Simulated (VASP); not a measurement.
# GW-BSE spectrum of PbI2, part 3 of 3

Aim: the optical spectrum of PbI2 with the electron-hole interaction. The cell is of the CdI2 type, one of the forms listed for this formula, which need not be the common one. The start is a cell from a database of measured crystal structures.

VASP 6.6.1, plane waves and PAW; the level of theory is named at each step.

So far, quasiparticle gap on the mesh (eV): step 4 (G0W0) 3.75.

**5. BSE, Tamm-Dancoff**

This step: BSE on G0W0 on PBE; plane waves and PAW (Pb_d_GW, I_GW) (VASP 6.6.1).

The Bethe-Salpeter equation adds the screened attraction of electron and hole to the quasiparticle pairs; ANTIRES = 0 leaves out the coupling to antiresonant pairs.

INCAR

```
SYSTEM = PbI2
PREC = Accurate
ENCUT = 300
ISMEAR = 0
SIGMA = 0.01
LREAL = .FALSE.
GGA = PE
NBANDS = 288
ALGO = BSE
NBANDSO = 5
NBANDSV = 4
OMEGAMAX = 25
NEDOS = 1000
CSHIFT = 0.1
PRECFOCK = Fast
LWAVE = .FALSE.
LCHARG = .FALSE.
ENCUTGW = 100
ANTIRES = 0
```

POSCAR

```
PbI2
1.0
    4.5550000000      0.0000000000      0.0000000000
   -2.2775000000      3.9447457142      0.0000000000
    0.0000000000      0.0000000000      6.9770000000
Pb I
1 2
Direct
    0.0000000000      0.0000000000      0.0000000000
    0.3333333333      0.6666666667      0.2650000000
    0.6666666667      0.3333333333      0.7350000000
```

KPOINTS

```
Automatic mesh
0
Gamma
6 6 4
0 0 0
```

The projector-augmented-wave data sets are Pb_d_GW and I_GW (PBE family, release 64).

Launch:

```console
mpirun -np 8 vasp_std
```

The program printed:

```text
[banner, memory and clock lines left out]
running    8 mpi-ranks, on    1 nodes
 distrk:  each k-point on    8 cores,    1 groups
 distr:  one band on    1 cores,    8 groups

 POSCAR found type information on POSCAR PbI
 POSCAR found :  2 types and       3 ions
|                                                                             |
|           W    W    AA    RRRRR   N    N  II  N    N   GGGG   !!!           |
|           W    W   A  A   R    R  NN   N  II  NN   N  G    G  !!!           |
|           W    W  A    A  R    R  N N  N  II  N N  N  G       !!!           |
|           W WW W  AAAAAA  RRRRR   N  N N  II  N  N N  G  GGG   !            |
|           WW  WW  A    A  R   R   N   NN  II  N   NN  G    G                |
|           W    W  A    A  R    R  N    N  II  N    N   GGGG   !!!           |
|                                                                             |
|     For optimal performance we recommend to set                             |
|       NCORE = 2 up to number-of-cores-per-socket                            |
|     NCORE specifies how many cores store one orbital (NPAR=cpu/NCORE).      |
|     This setting can greatly improve the performance of VASP for DFT.       |
|     The default, NCORE=1 might be grossly inefficient on modern             |
|     multi-core architectures or massively parallel machines. Do your [...]  |
|     Unfortunately you need to use the default for GW and RPA                |
|     calculations (for HF NCORE is supported but not extensively tested      |
|     yet).                                                                   |
|                                                                             |

|                                                                             |
|           W    W    AA    RRRRR   N    N  II  N    N   GGGG   !!!           |
|           W    W   A  A   R    R  NN   N  II  NN   N  G    G  !!!           |
|           W    W  A    A  R    R  N N  N  II  N N  N  G       !!!           |
|           W WW W  AAAAAA  RRRRR   N  N N  II  N  N N  G  GGG   !            |
|           WW  WW  A    A  R   R   N   NN  II  N   NN  G    G                |
|           W    W  A    A  R    R  N    N  II  N    N   GGGG   !!!           |
|                                                                             |
|     The default for ENCUTGWSOFT is different in this version of VASP.       |
|     please manually set ENCUTGWSOFT =100 in the INCAR file.                 |
|                                                                             |

 LDA part: xc-table for (Slater+PW92), standard interpolation
 found WAVECAR, reading the header
 POSCAR, INCAR and KPOINTS ok, starting setup
 FFT: planning ... GRIDC
[... 50 lines left out ...]
  parallel.
 Each block/integral has dimensions  of (   5,   4,   5,   4) orbitals
 Total number of blocks/integrals:                10440
 Number of spins:                                     1
 Number of kpoints:                                 144
 Spin channel:                                        1
  Number of blocks of unoccupied bands:               1
  Number of blocks of occupied bands:                 1
 Number of rows/columns of blocks:                  144

                                                        Time (sec)
               Integrals                 Ranks       Real         CPU
  [         1 -       1152/     10440]     8         1.07        0.00
  [      1153 -       2304/     10440]     8         2.13        0.00
  [      2305 -       3456/     10440]     8         3.19        0.00
  [      3457 -       4608/     10440]     8         4.26        0.00
  [      4609 -       5760/     10440]     8         5.32        0.00
  [      5761 -       6912/     10440]     8         6.38        0.00
  [      6913 -       8064/     10440]     8         7.43        0.00
  [      8065 -       9216/     10440]     8         8.49        0.00
  [      9217 -      10368/     10440]     8         9.55        0.00
  [     10369 -      10440/     10440]     8         9.68        0.00

 BSE redistributing all elements
 BSE diagonalizing matrix PDSYEVX_ZHEEVX_DESC
 BSE calculating oscillator strength
```

The job ended after 15 s (8 MPI ranks of Intel Xeon 6975P-C (Granite Rapids), shared host; peak memory 4.6 GiB; 1.9 min of CPU time).

From OUTCAR (step 5):

```text
   NELECT =      30.0000    total number of electrons

 E-fermi :   2.4836

[... 8 parts as in an earlier step ...]

[... 2 further parts left out ...]
```

This step gave:

| Property | Result |
| --- | --- |
| lowest excitation | 3.385 eV |

The imaginary dielectric function has structure finer than the step of the table below, so its rows give means over 0.5 eV, whole bins alone (the curve runs from 0 to 25 eV). Peaks (eV: height): xx 4.50: 31.3; zz 5.88: 8.09, 9.38: 21.1.

From 5 filled and 4 empty bands alone, without any pair above OMEGAMAX = 25 eV, so strength is missing wherever others contribute; lines are broadened by CSHIFT, which also makes the tail under the first line. Table of imaginary dielectric function by photon energy; means over each step:

| photon energy (eV) | xx | zz |
| --- | --- | --- |
| 0.5 | 0.0223 | 0.00726 |
| 1.0 | 0.0482 | 0.0153 |
| 1.5 | 0.0831 | 0.0251 |
| 2.0 | 0.138 | 0.0386 |
| 2.5 | 0.240 | 0.0607 |
| 3.0 | 0.485 | 0.127 |
| 3.5 | 1.62 | 0.377 |
| 4.0 | 14.4 | 0.840 |
| 4.5 | 23.1 | 2.89 |
| 5.0 | 9.36 | 3.40 |
| 5.5 | 5.53 | 6.05 |
| 6.0 | 2.78 | 6.16 |
| 6.5 | 1.32 | 4.29 |
| 7.0 | 1.12 | 3.35 |
| 7.5 | 1.96 | 2.99 |
| 8.0 | 1.22 | 3.65 |
| 8.5 | 3.06 | 3.37 |
| 9.0 | 2.48 | 4.68 |
| 9.5 | 0.888 | 15.6 |
| 10.0 | 0.356 | 6.07 |
| 10.5 | 0.200 | 1.27 |
| 11.0 | 0.0625 | 0.304 |
| 11.5 | 0.0413 | 0.158 |
| 12.0 | 0.0343 | 0.101 |
| 12.5 | 0.0242 | 0.0706 |
| 13.0 | 0.0197 | 0.0525 |
| 13.5 | 0.0164 | 0.0407 |
| 14.0 | 0.0139 | 0.0325 |
| 14.5 | 0.0120 | 0.0266 |
| 15.0 | 0.0104 | 0.0222 |
| 15.5 | 0.00914 | 0.0187 |
| 16.0 | 0.00811 | 0.0160 |
| 16.5 | 0.00720 | 0.0139 |
| 17.0 | 0.00645 | 0.0121 |
| 17.5 | 0.00578 | 0.0107 |
| 18.0 | 0.00523 | 0.00944 |
| 18.5 | 0.00475 | 0.00842 |
| 19.0 | 0.00431 | 0.00756 |
| 19.5 | 0.00395 | 0.00680 |
| 20.0 | 0.00362 | 0.00613 |
| 20.5 | 0.00332 | 0.00558 |
| 21.0 | 0.00306 | 0.00508 |
| 21.5 | 0.00282 | 0.00466 |
| 22.0 | 0.00260 | 0.00426 |
| 22.5 | 0.00243 | 0.00393 |
| 23.0 | 0.00225 | 0.00362 |
| 23.5 | 0.00209 | 0.00336 |
| 24.0 | 0.00195 | 0.00310 |
| 24.5 | 0.00183 | 0.00288 |

Some of the lowest 40 states alone, with states under 2.5 meV apart joined, scaled to the strongest line shown. Exciton lines, with heights relative to the strongest:

| position (eV) | lines merged | oscillator strength |
| --- | --- | --- |
| 3.385 | 1 | 1.3 |
| 3.795 | 2 | 0.6 |
| 3.932 | 4 | 58 |
| 3.953 | 1 | 0.0 |
| 3.960 | 1 | 2.7 |
| 4.163 | 2 | 100 |
| 4.239 | 2 | 0.0 |
| 4.242 | 2 | 64 |
| 4.265 | 1 | 0.0 |
| 4.279 | 1 | 0.8 |
| 4.316 | 2 | 16 |
| 4.325 | 3 | 0.0 |
| 4.360 | 3 | 0.4 |
| 4.379 | 1 | 0.0 |
| 4.383 | 2 | 63 |
| 4.421 | 2 | 5.1 |
| 4.434 | 2 | 0.0 |
| 4.443 | 1 | 6.3 |
| 4.455 | 3 | 0.0 |

The lowest excitation lies at 3.385 eV, -363 meV against the direct gap of these orbitals, a distance that this coarse mesh makes far too large. Peak heights aren't converged with the mesh, least of all at the onset.

**6. Without the electron-hole attraction**

This step: BSE on G0W0 on PBE, without the electron-hole attraction; plane waves and PAW (Pb_d_GW, I_GW) (VASP 6.6.1).

LADDER = .FALSE. removes the attraction and keeps the local fields, which shows what the attraction does.

Changes to INCAR since step 5:

```diff
@@ -19 +19,2 @@
 ANTIRES = 0
+LADDER = .FALSE.
```

POSCAR is that of step 5.

KPOINTS is that of step 5.

Launch:

```console
mpirun -np 8 vasp_std
```

The program printed:

```text
[banner, memory and clock lines left out]
 LDA part: xc-table for (Slater+PW92), standard interpolation
 found WAVECAR, reading the header
 POSCAR, INCAR and KPOINTS ok, starting setup
 FFT: planning ... GRIDC
 FFT: planning ... GRID_SOFT
 FFT: planning ... GRID
 reading WAVECAR
 the WAVECAR file was read successfully
 initial charge from wavefunction
 available memory per node:    150.53 GB, setting MAXMEM to    154141

 Doing            0  frequencies on each core in blocks of            0
 parallelization over k-points
 Using distributed matrix
 Using distributed eigensolver
 allocating two-electron 4 orbital integral table    5    4    5    4
 BSE setting up matrix
 available memory per node:    150.33 GB, setting MAXMEM to    153939
 Calculate matrix elements of the BSE Hamiltonian:
 Workload is divided into blocks of two-electron 4 orbital integrals computed in
  parallel.
 Each block/integral has dimensions  of (   5,   4,   5,   4) orbitals
 Total number of blocks/integrals:                10440
 Number of spins:                                     1
 Number of kpoints:                                 144
 Spin channel:                                        1
  Number of blocks of unoccupied bands:               1
  Number of blocks of occupied bands:                 1
 Number of rows/columns of blocks:                  144

                                                        Time (sec)
               Integrals                 Ranks       Real         CPU
  [         1 -       1152/     10440]     8         0.56        0.00
  [      1153 -       2304/     10440]     8         1.12        0.00
  [      2305 -       3456/     10440]     8         1.67        0.00
  [      3457 -       4608/     10440]     8         2.22        0.00
  [      4609 -       5760/     10440]     8         2.77        0.00
  [      5761 -       6912/     10440]     8         3.32        0.00
  [      6913 -       8064/     10440]     8         3.87        0.00
  [      8065 -       9216/     10440]     8         4.43        0.00
  [      9217 -      10368/     10440]     8         4.98        0.00
  [     10369 -      10440/     10440]     8         5.05        0.00

[... 7 parts as in an earlier step ...]
```

Run time: 8.8 s. Hardware: 8 MPI ranks; peak memory 3.1 GiB.

Parts of OUTCAR (step 6):

```text
   NELECT =      30.0000    total number of electrons

 E-fermi :   2.4836

[... 8 parts as in an earlier step ...]

[... 2 further parts left out ...]
```

This step gave:

| Property | Result |
| --- | --- |
| lowest excitation | 3.754 eV |

The imaginary dielectric function has structure finer than the step of the table below, so its rows give means over 1 eV, whole bins alone (the curve runs from 0 to 25 eV). Peaks (eV: height): xx 5.4: 14.1, 6.1: 13.2, 9.7: 4.62; zz 11.0: 51.4.

From 5 filled and 4 empty bands alone, without any pair above OMEGAMAX = 25 eV, so strength is missing wherever others contribute; lines are broadened by CSHIFT, which also makes the tail under the first line. The imaginary dielectric function by photon energy; means over each step:

| photon energy (eV) | xx | zz |
| --- | --- | --- |
| 1 | 0.0217 | 0.00898 |
| 2 | 0.0537 | 0.0213 |
| 3 | 0.126 | 0.0494 |
| 4 | 0.698 | 0.311 |
| 5 | 8.25 | 1.43 |
| 6 | 11.4 | 4.24 |
| 7 | 6.73 | 3.16 |
| 8 | 2.86 | 2.11 |
| 9 | 1.75 | 1.74 |
| 10 | 2.83 | 2.89 |
| 11 | 0.496 | 15.9 |
| 12 | 0.0719 | 0.812 |
| 13 | 0.0359 | 0.173 |
| 14 | 0.0231 | 0.0775 |
| 15 | 0.0163 | 0.0444 |
| 16 | 0.0122 | 0.0289 |
| 17 | 0.00946 | 0.0203 |
| 18 | 0.00755 | 0.0150 |
| 19 | 0.00613 | 0.0115 |
| 20 | 0.00505 | 0.00906 |
| 21 | 0.00423 | 0.00731 |
| 22 | 0.00359 | 0.00602 |
| 23 | 0.00307 | 0.00502 |
| 24 | 0.00266 | 0.00425 |

The lowest excitation lies at 3.754 eV, +369 meV against the Tamm-Dancoff singlet. Peak heights aren't converged with the mesh, least of all at the onset.

**7. Independent quasiparticles**

This step: BSE on G0W0 on PBE, independent quasiparticles; plane waves and PAW (Pb_d_GW, I_GW) (VASP 6.6.1).

With LADDER and LHARTREE off the pairs don't interact at all, so the lowest line must equal the direct gap.

Changes to INCAR since step 6:

```diff
@@ -20 +20,2 @@
 LADDER = .FALSE.
+LHARTREE = .FALSE.
```

POSCAR is that of step 6.

KPOINTS is that of step 6.

Launch:

```console
mpirun -np 8 vasp_std
```

The program printed:

```text
[banner, memory and clock lines left out]
 LDA part: xc-table for (Slater+PW92), standard interpolation
 found WAVECAR, reading the header
 POSCAR, INCAR and KPOINTS ok, starting setup
 FFT: planning ... GRIDC
 FFT: planning ... GRID_SOFT
 FFT: planning ... GRID
 reading WAVECAR
 the WAVECAR file was read successfully
 initial charge from wavefunction
 available memory per node:    150.49 GB, setting MAXMEM to    154098

 Doing            0  frequencies on each core in blocks of            0
 parallelization over k-points
 Using distributed matrix
 Using distributed eigensolver
 allocating two-electron 4 orbital integral table    5    4    5    4
 BSE setting up matrix
 available memory per node:    150.31 GB, setting MAXMEM to    153913
 Calculate matrix elements of the BSE Hamiltonian:
 Workload is divided into blocks of two-electron 4 orbital integrals computed in
  parallel.
 Each block/integral has dimensions  of (   5,   4,   5,   4) orbitals
 Total number of blocks/integrals:                10440
 Number of spins:                                     1
 Number of kpoints:                                 144
 Spin channel:                                        1
  Number of blocks of unoccupied bands:               1
  Number of blocks of occupied bands:                 1
 Number of rows/columns of blocks:                  144

                                                        Time (sec)
               Integrals                 Ranks       Real         CPU
  [         1 -       1152/     10440]     8         0.07        0.00
  [      1153 -       2304/     10440]     8         0.13        0.00
  [      2305 -       3456/     10440]     8         0.20        0.00
  [      3457 -       4608/     10440]     8         0.26        0.00
  [      4609 -       5760/     10440]     8         0.33        0.00
  [      5761 -       6912/     10440]     8         0.39        0.00
  [      6913 -       8064/     10440]     8         0.45        0.00
  [      8065 -       9216/     10440]     8         0.52        0.00
  [      9217 -      10368/     10440]     8         0.61        0.00
  [     10369 -      10440/     10440]     8         0.62        0.00

[... 7 parts as in an earlier step ...]
```

Elapsed: 4 s, on 8 MPI ranks; peak memory 3.1 GiB.

Parts of OUTCAR (step 7):

```text
   NELECT =      30.0000    total number of electrons

 E-fermi :   2.4836

[... 8 parts as in an earlier step ...]

[... 2 further parts left out ...]
```

Numbers from this step:

- lowest excitation: 3.749 eV

The imaginary dielectric function has structure finer than the step of the table below, so its rows give means over 1 eV, whole bins alone (the curve runs from 0 to 25 eV). Peaks (eV: height): xx 5.3: 17.7, 9.5: 3.79; zz 5.9: 21.6.

From 5 filled and 4 empty bands alone, without any pair above OMEGAMAX = 25 eV, so strength is missing wherever others contribute; lines are broadened by CSHIFT, which also makes the tail under the first line. Imaginary dielectric function against photon energy; means over each step:

| photon energy (eV) | xx | zz |
| --- | --- | --- |
| 1 | 0.0243 | 0.0209 |
| 2 | 0.0607 | 0.0519 |
| 3 | 0.146 | 0.128 |
| 4 | 0.847 | 0.882 |
| 5 | 10.7 | 5.04 |
| 6 | 12.0 | 15.1 |
| 7 | 5.16 | 6.88 |
| 8 | 2.20 | 1.61 |
| 9 | 2.09 | 1.36 |
| 10 | 1.77 | 1.54 |
| 11 | 0.277 | 0.238 |
| 12 | 0.0551 | 0.0498 |
| 13 | 0.0302 | 0.0277 |
| 14 | 0.0202 | 0.0187 |
| 15 | 0.0146 | 0.0136 |
| 16 | 0.0111 | 0.0104 |
| 17 | 0.00864 | 0.00811 |
| 18 | 0.00692 | 0.00652 |
| 19 | 0.00566 | 0.00533 |
| 20 | 0.00468 | 0.00442 |
| 21 | 0.00394 | 0.00372 |
| 22 | 0.00335 | 0.00316 |
| 23 | 0.00288 | 0.00270 |
| 24 | 0.00249 | 0.00235 |

The lowest excitation lies at 3.749 eV, +363 meV against the Tamm-Dancoff singlet. Peak heights aren't converged with the mesh, least of all at the onset.

**8. Summary**

This step: BSE on G0W0 on PBE; plane waves and PAW (VASP 6.6.1).

No new run; the numbers come from the runs before.

Cost is wall time times ranks on a shared host, for this step alone, without the steps before it. Excitations by level:

| level | first excitation (eV) | cost (core minutes) |
| --- | --- | --- |
| BSE, Tamm-Dancoff | 3.385 | 1.97 |
| without the electron-hole attraction | 3.754 | 1.17 |
| independent quasiparticles | 3.749 | 0.53 |

**9. Outcome**

```
BSE, Tamm-Dancoff                    : lowest vertical excitation 3.385 eV; direct gap 3.749 eV
without the electron-hole attraction : lowest vertical excitation 3.754 eV; direct gap 3.749 eV
independent quasiparticles           : lowest vertical excitation 3.749 eV; direct gap 3.749 eV
```

What this shows: The Bethe-Salpeter equation puts the lowest vertical singlet excitation at 3.385 eV, 0.36 eV below the direct gap of 3.749 eV; the states within 10 meV of it carry 1 % of the strength of the strongest such group among the lowest 40 states. The attraction moves the centre of weight of eps2 xx over the computed range by -1.40 eV against the run without the attraction, a shift that holds the same mesh error. The binding energy was not obtained: in a well-screened crystal the exciton spreads over many cells, and on this mesh its distance from the gap is set by the mesh and is far too large. On such a mesh the heights of single peaks aren't converged either. Bands, response cutoff and mesh of the GW step weren't tested in this session. Only the bands set by NBANDSO and NBANDSV form pairs, and any pair above OMEGAMAX = 25 eV is dropped, so the spectrum is that of this window; the window can cut degenerate bands, and the ratio of directions in the curves is that of the window, not of the crystal. VASP warned in the GW step that its automatic frequency mesh may not suit quasiparticle energies. Spin-orbit coupling is left out; with Pb and I in the cell it can split or shift band edges, by an amount that depends on which atoms form them and isn't tested here, and in small-gap compounds of such heavy atoms it can invert the bands. The atoms weren't relaxed and carry forces of up to 0.17 eV/Å at PBE in the first static run, so the numbers belong to the given coordinates, and a relaxation would change them. Not tabulated here, as repeats of values shown or as unfit to read for their mesh, reference level or band range: eps2 curves (empty bands); eps1 curves and static values (BSE, empty bands, independent quasiparticles, without the electron-hole attraction); exciton binding energies (BSE); line lists of runs without attraction (independent quasiparticles, without the electron-hole attraction).

**A fault in the set-up: too few frequencies**

The run discussed here is shown in an earlier part, not in this one.

The log of the G0W0 run flags a fault:

```text
|     Automatic setting of frequency mesh for GW failed. Frequency mesh       |
|     properly not suitable for determining QP energies. Consider             |
|     increasing number of kpoints.                                           |
```

With NOMEGA = 48 and the range left to VASP, the grid reaches 254 eV, and near 10 eV its points lie 1.87 eV apart. Its first step, 1.96 eV, is too large beside a starting gap of 2.21 eV. The warning suggests more k points, but the grid itself can be refined on the same mesh. Unless CSHIFT is set, fewer frequencies also mean a wider broadening of the response, and a wide broadening shifts the quasiparticle levels.

The rerun takes more frequencies, sets the end of the grid's dense part (OMEGAMAX), and fixes CSHIFT so that grid and broadening can be tested one at a time. After a fresh ground state and empty bands, the GW step runs with these changes:

```diff
-NOMEGA = 48
+NOMEGA = 384
+MAXMEM = 1400
+OMEGAMAX = 30
+CSHIFT = 0.2
```

MAXMEM only caps each rank's memory. One finer run alone wouldn't show convergence, so it is part of a series:

| run | NOMEGA | OMEGAMAX (eV) | CSHIFT (eV) | spacing near 10 eV (eV) | grid warning | gap (eV) | wall time |
| --- | --- | --- | --- | --- | --- | --- | --- |
| first run | 48 | default | default | 1.87 | yes | 3.749 | 8.2 min |
| the same again | 48 | default | default | 1.87 | yes | 3.749 | 10 min |
| test | 192 | 30 | 0.4 | 0.30 | no | 3.033 | 12 min |
| test | 192 | 30 | 0.2 | 0.30 | no | 3.018 | 13 min |
| rerun | 384 | 30 | 0.2 | 0.15 | no | 3.019 | 11 min |

Doubling the grid from 192 to 384 points moves the gap by 2 meV, and the warning is gone. Halving the broadening from 0.4 to 0.2 eV moves it by 16 meV. The rerun is thus converged in the frequency integration to about 0.02 eV. Differences are taken before rounding. The first run was on 8 MPI ranks of Intel Xeon 6975P-C (Granite Rapids), shared host. The new runs used another build of VASP 6.6.1, on 16 MPI ranks of AMD EPYC (Zen 4) in a virtual machine, shared host.

The Bethe-Salpeter steps read the quasiparticle levels and the screening, so they were run again on the new ones:

| step | lowest excitation, first (eV) | rerun (eV) | below the direct gap, first (eV) | below it, rerun (eV) | wall time |
| --- | --- | --- | --- | --- | --- |
| BSE, Tamm-Dancoff | 3.385 | 2.744 | 0.363 | 0.276 | 15 s → 30 s |
| without the electron-hole attraction | 3.754 | 3.024 | -0.005 | -0.005 | 8.8 s → 21 s |
| independent quasiparticles | 3.749 | 3.019 | 0.000 | 0.000 | 4 s → 7.3 s |

The quasiparticle gap on this mesh is 3.02 eV, not 3.75 eV: the first grid put it 0.73 eV (24 %) too high. Any other number above that rests on the quasiparticle levels is still that of the coarse grid. Convergence in the bands, the response cutoff and the k mesh is a separate matter, which this test doesn't settle.

[Lines on the potential files, build, host, timing and source positions are cut from VASP's logs without a mark.]

[Logs are printed without paths, hosts, clocks, repeated set-up lines and the standing remarks that a program may print on its own settings, such as how far it seeks lower states.]

[Hosts, paths, dates, database ids (printed as entryN), source tags and the programs' standing remarks are cut or masked in the printed files.]

[Pressures printed for these runs are not shown converged in the cutoff: they can be off by several GPa and have the wrong sign.]

[In band tables of VASP the shares of atoms and orbitals are scaled to a sum of 1 inside the atoms' spheres.]
